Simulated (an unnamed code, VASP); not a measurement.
# Te2Pt: VASP beside the unnamed code

Aim: how closely do two programs agree when they are given the same cell, functional and k mesh? The cell is taken from a series of runs on this material, whose earlier steps may have relaxed, scaled, displaced or heated it; both programs get it as it stands.

Program: the unnamed code. Level of theory: plane waves, with VASP 6.6.1 beside it; LDA. Results are calculated unless marked as measured.

## (1) The structure

The cell holds 3 atoms: 1 Pt and 2 Te. Cell: a = 3.937 Å, b = 3.908 Å, c = 30.424 Å, α = 90.0°, β = 90.0°, γ = 120.2°. Vacuum lies along c.

## (2) the unnamed code: zone-centre phonons, LDA, pair 1

The unnamed code runs on its PAW soft_1 files.

Second derivatives magnify differences that forces hide, and they need a tight electronic threshold.

The input, input.yaml:

```yaml
crystal:
  lattice:
    - [3.9374991884, 0.0, 0.0]
    - [-1.9687495942, 3.3758745813, 0.0]
    - [0.0, 0.0, 30.424]
  atoms:
    - { symbol: Pt, position: [0.0, 0.0, 0.328687878] }
    - { symbol: Te, position: [0.3344526331, 0.6689052662, 0.3741982919] }
    - { symbol: Te, position: [0.6655473669, 0.3310947338, 0.2831774641] }
  periodic: [true, true, false]
kpoints:
  mp_grid: { grid: [9, 9, 1] }
hamiltonian:
  xc: lda
  pseudopotentials: { kind: paw, paw: { folder: soft_1 }, xc_functional: pbe }
scf:
  occupations: { method: fixed }
output:
  eigenvalues: true
phonons:
  method: dfpt
```

Run with:

```bash
> dft run input.yaml --threads 4 --pin off --max-ram 16384MiB --backend cpu --events-out ev --progress --plain --runs-dir out
```

Numbers of over 12 decimals in the logs are rounded to 6 here.

Output:

```text
Warning: crystal.symmetry: narrowed to the stabiliser of the run's FFT grids — unitary ops 4 → 2. A phonons.method: dfpt run fills in the rows of the dynamical matrix that it does not solve by its symmetry operations, which is exact only for operations that map its FFT grids onto themselves: filled in by any other, the frequencies could depend on the order in which like atoms are typed, or, by more than the grids' own error, on where the crystal sits among the grids' points. Excluded: 2 operations. The run can therefore solve more perturbations, solve them on more k-points, or both, and cost more. [rest of the remark cut]
Engine: dft, aarch64-unknown-linux-gnu
Pseudopotentials: kind: paw
Pseudopotential: Pt, paw, valence charge 18, recommended cutoff 420 eV (normal), soft_1/Pt.paw
Pseudopotential: Te, paw, valence charge 16, recommended cutoff 420 eV (normal), soft_1/Te.paw
Functional definition: SPW92
  exchange = slater_x
  correlation = pw_c
Crystal: 3 atoms, lattice volume = 404.411 Å³
Basis set: ecut = 420 eV, 8021 PW (Γ), exchange–correlation on 54×54×432 points (8 copies of the dense FFT grid, shifted against one another)
Bands: 30, of which v1, the nominal top of the filled ones, is band 25 counted from 1 (24 counted from 0)
Symmetry: 4 space group operations
k-points: 25 of 81 (irreducible under 2 space group operations, time reversal used)
Non-local potential: Pt, projectors of the file, l = 0: 3, l = 1: 2, l = 2: 2, l = 3: 1
Non-local potential: Te, projectors of the file, l = 0: 2, l = 1: 2, l = 2: 2, l = 3: 1
PAW form: soft (Blöchl's): semilocal exchange-correlation on the pseudo side does not see the compensation charge
PAW frozen core: Pt, regenerated for the run's functional, and the local potential with it (the file was generated under x = pbe(κ = 0.804, μ = 0.219515), c = pbe(β = 0.066725))
PAW frozen core: Te, regenerated for the run's functional, and the local potential with it (the file was generated under x = pbe(κ = 0.804, μ = 0.219515), c = pbe(β = 0.066725))
PAW one-centre angular grid: Pt, 590 points (default); XC on 64 Gauss nodes
PAW one-centre angular grid: Te, 590 points (default); XC on 64 Gauss nodes
Initial density: superposition of atomic densities (neutral atoms: chi_scale 0, normalization atom)
Initial wavefunctions: pseudopotential atomic-orbital guess
Functional: x = slater, c = lda
SCF iter   1: F=—  HF=-25902.246219 eV  |F-HF|=—  |Δ(HF+E_count)|=         —  Δρ=2.58e-2  dr2=2.46e0  ethr=3.10e-3  ⟨swp⟩=7.2  Hψ=3584  notcnv=0  defer=72
preconditioner: auto → Resta (q_TF=auto, 1.926 Å⁻¹)  ε∞=2.0  [insulator: Δε(μ)=1.017 eV  Ē_g=8.677 eV  n_scr=48 (ndim 8)  ℏωp=8.7 eV  f_vac=0.772  ε∞_Penn≈2.0  vacuum switching on, ρ_ref=5.5e-3 e/Å³]
SCF iter   2: F=—  HF=-25901.992316 eV  |F-HF|=—  |Δ(HF+E_count)|=   2.54e-1  Δρ=1.38e-2  dr2=1.69e0  ethr=3.10e-3  ⟨swp⟩=4.0  Hψ=1962  notcnv=0  defer=75
SCF iter   3: F=—  HF=-25901.688984 eV  |F-HF|=—  |Δ(HF+E_count)|=   3.03e-1  Δρ=6.72e-3  dr2=9.04e-2  ethr=3.10e-3  ⟨swp⟩=3.1  Hψ=1312  notcnv=0  defer=74
SCF iter   4: F=—  HF=-25901.662998 eV  |F-HF|=—  |Δ(HF+E_count)|=   2.60e-2  Δρ=1.18e-3  dr2=3.14e-3  ethr=1.81e-4  ⟨swp⟩=3.3  Hψ=1386  notcnv=0  defer=75
SCF iter   5: F=—  HF=-25901.662611 eV  |F-HF|=—  |Δ(HF+E_count)|=   3.87e-4  Δρ=2.43e-4  dr2=1.63e-4  ethr=6.28e-6  ⟨swp⟩=3.3  Hψ=1736  notcnv=0  defer=75
SCF iter   6: F=—  HF=-25901.662593 eV  |F-HF|=—  |Δ(HF+E_count)|=   1.83e-5  Δρ=4.86e-5  dr2=2.02e-5  ethr=3.26e-7  ⟨swp⟩=4.5  Hψ=1899  notcnv=0  defer=75
SCF iter   7: F=—  HF=-25901.662589 eV  |F-HF|=—  |Δ(HF+E_count)|=   3.74e-6  Δρ=8.61e-6  dr2=3.37e-7  ethr=4.03e-8  ⟨swp⟩=2.6  Hψ=1094  notcnv=0  defer=75
SCF iter   8: F=—  HF=-25901.662697 eV  |F-HF|=—  |Δ(HF+E_count)|=   1.08e-4  Δρ=2.63e-6  dr2=6.50e-8  ethr=6.73e-10  ⟨swp⟩=3.9  Hψ=1615  notcnv=0  defer=75
SCF iter   9: F=—  HF=-25901.662697 eV  |F-HF|=—  |Δ(HF+E_count)|=  6.80e-10  Δρ=5.89e-7  dr2=2.78e-9  ethr=1.30e-10  ⟨swp⟩=2.6  Hψ=1124  notcnv=0  defer=75
SCF iter  10: F=-25901.662697 eV  HF=-25901.662697 eV  |F-HF|=5.09e-11  |Δ(HF+E_count)|=   2.14e-9  Δρ=1.13e-7  dr2=3.51e-11  ethr=1.00e-12  ⟨swp⟩=29.6  Hψ=9166  notcnv=0
SCF 1 converged in 10 iterations: F = -25901.662697 eV  dr2 = 3.51e-11
  greatest PAW one-centre occupation: 1.000 electrons in one spin orbital (limit 2), on the Pt atom at site 0 (counted from 0), in its partial waves of l = 0
DFPT response loops at Γ: preconditioner auto → none (the input reference at scf.mixing.eps_inf says where Resta's filter doesn't serve); β = 0.50; Broyden in place of MSR1
SCF converged after 10 iterations
Free energy (F): -25901.662697 eV
Harris-Foulkes:  -25901.662697 eV  (|F-HF|=5.09e-11)
Internal energy: -25901.662697 eV  (E = F + TS)
E sigma→0 (E₀):  -25901.662697 eV
Fermi energy:    -4.815134 eV
--- Per-component energies (eV) ---
  E_band       = -1609.272038
  E_kinetic    = 946.541081
  E_local      = -110744.660314  (includes V_loc(G=0)·N_el)
  E_nonlocal   = 353.525563
  E_hartree    = 54717.485918
  E_xc         = -476.056033
  E_vxc        = -477.626642  (∫ρ·V_xc dr)
  E_paw        = -18245.153034  (= ΣΔE_a)
  E_vpaw       = -1122.025114  (= ΣTr[D̂ρ^β])
  E_aug_tail   = 0.001224  (compensation charges beyond the density's cutoff)
  E_ewald      = 47544.831706
  E_core_change = 1.821192  (= ΣΔE_core)
  E_smearing   = -0.000000  (= −TS)
  E_closure    = 0.000000  (closes the sum)
  Σ components = -25901.662697   (vs F -25901.662697, Δ=0.00e0)
--- Band table (eV; the first three rows and the last of 25) ---
  k-point 0: bands = [... 21 lower, -6.9815, -5.7532, -4.9010, -4.8151, -2.3825, -2.3755, -1.0424 (-1.0426°), -0.8751, ... 1 higher]
  k-point 1: bands = [... 21 lower, -7.2108, -5.5274, -5.2923, -5.0245, -3.3120, -2.6054, -0.6832 (-0.6837°), -0.4619, ... 1 higher]
  k-point 2: bands = [... 21 lower, -7.7104, -6.0395, -5.5030, -5.3334, -4.1912, -2.8261, -0.7670 (-0.7669°), -0.0882, ... 1 higher]
  k-point 24: bands = [... 21 lower, -8.0292, -7.1138, -6.8837, -5.7239, -4.2284, -3.2595, -0.2344, 0.2453, ... 1 higher]
  ° read free of the cell's end (the report's vacuum.weakly_bound_levels)
--- Phonons (Γ-DFPT): 9 representative perturbations + reference, on 25 of 81 k-points (Σ response iterations 41) ---
  ASR residual: 3.898e-4 → 0.000e0 eV/Å²; symmetrization residual: 6.908e-5 eV/Å²
  The last average, over the group as it would stand without the narrowing to the FFT grids, took up to 1.490e-5 eV/Å² of the zone centre's force constants
  ASR residual per site (eV/Å²): 3.90e-4 1.46e-4 1.40e-4
  Γ frequencies (cm⁻¹): 0.00 0.00 0.00 134.20 135.08 159.95 186.30 187.13 188.67
  non-analytic LO–TO correction: not included (Born effective charges unavailable; polar crystals: no LO–TO splitting at Γ)
```

The job ended after 1.7 min (4 threads of Arm Neoverse V2, shared host; peak memory 1.3 GiB).

(Part 1 of 3 ends here.)

[Lines on the potential files, build, host, timing and source positions are cut from VASP's logs without a mark.]

[Logs are printed without paths, hosts, clocks, repeated set-up lines and the standing remarks that a program may print on its own settings, such as how far it seeks lower states.]

[Hosts, paths, dates, database ids (printed as entryN), source tags and the programs' standing remarks are cut or masked in the printed files.]

[VASP runs that did not converge can be left out without a line of their own.]
